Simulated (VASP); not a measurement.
A run of VASP 6.6.1 is set up as follows.

Contents of POSCAR:

```
GaN
1.0
    0.0000000000      2.1085152350      2.1085152350
    2.1085152350      0.0000000000      2.1085152350
    2.1085152350      2.1085152350      0.0000000000
Ga N
1 1
Direct
    0.0000000000      0.0000000000      0.0000000000
    0.5000000000      0.5000000000      0.5000000000
```

INCAR.step1

```
PREC = Accurate
ENCUT = 500
EDIFF = 1E-8
ISMEAR = 0
SIGMA = 0.01
LREAL = F
LASPH = T
NELM = 100
ALGO = Normal
LWAVE = T
LCHARG = F
```

INCAR.step2

```
PREC = Accurate
ENCUT = 500
EDIFF = 1E-8
ISMEAR = 0
SIGMA = 0.01
LREAL = F
LASPH = T
NELM = 1
ALGO = Exact
LWAVE = T
LCHARG = F
NBANDS = 69
LOPTICS = T
ISTART = 1
```

The input INCAR.step3:

```
PREC = Accurate
ENCUT = 500
EDIFF = 1E-8
ISMEAR = 0
SIGMA = 0.01
LREAL = F
LASPH = T
ALGO = EVGW0
LWAVE = F
LCHARG = F
NELMGW = 1
NBANDS = 69
ENCUTGW = 80.0
NOMEGA = 48
PRECFOCK = Fast
ISTART = 1
NBANDSGW = 17
```

The input KPOINTS:

```
regular mesh
0
Gamma
  4 4 4
```

Potentials or basis: VASP PAW LDA potentials, release 64 (Ga_d_GW, N_GW).

Launch:

```sh
$ cat potpaw_LDA.64/Ga_d_GW/POTCAR potpaw_LDA.64/N_GW/POTCAR > POTCAR
$ cp INCAR.step1 INCAR
$ mpirun -np 1 vasp_std > vasp.out
$ cp INCAR.step2 INCAR
$ mpirun -np 1 vasp_std > vasp.out
$ cp INCAR.step3 INCAR
$ mpirun -np 1 vasp_std > vasp.out
```

Task: Predict the quasiparticle gap.

Result: 1.55 eV.

Task: What does it give for the least direct quasiparticle gap?

Result: 3.65 eV.

Task: Predict the band gap of the starting levels on the mesh.

Result: 0.54 eV.

Task: Estimate the least direct gap of the starting levels on the mesh.

Result: 2.88 eV.

Caveat: the k points lie up to 0.65 Å⁻¹ apart; screening cutoff and mesh are small and nothing is extrapolated, so the quasiparticle values aren't converged.

The VASP run behind this (2 atoms in its input) took 2.8 min on one MPI rank of AMD EPYC 7571. The host was shared with other jobs.

Checking the settings:

The output of the VASP run above holds a warning:

```
Automatic setting of frequency mesh for GW failed. Frequency mesh
properly not suitable for determining QP energies. Consider
increasing number of kpoints.
```

The frequency grid, with NOMEGA = 48 and OMEGAMAX left to VASP, is too coarse for a Kohn–Sham gap of 0.54 eV. The warning speaks of k-points, but it appears when OMEGAMAX/NOMEGA is more than about half the Kohn–Sham gap, and a denser frequency grid ends it on the same k mesh.

The run was repeated with these lines in the INCAR, and nothing else changed:

```
NOMEGA = 128
OMEGAMAX = 30
```

The warning no longer appears. A third run, with NOMEGA = 224, tests whether that is enough.

|  | first run | second run | third run |
| --- | --- | --- | --- |
| quasiparticle gap (eV) | 1.55 | 1.57 | 1.56 |
| least direct quasiparticle gap (eV) | 3.65 | 3.62 | 3.63 |

Here the coarse grid did little harm: the three values of the gap lie within 0.02 eV, and those of the direct gap within 0.03 eV. That could only be known by checking. The k mesh, the bands and the response cutoff are unchanged, so this says nothing about their convergence.

All runs used VASP 6.6.1, the later ones in a build with local bug fixes that don't change this comparison. The second took 28 s on one core of an Intel Xeon 6975P-C, on a shared host.
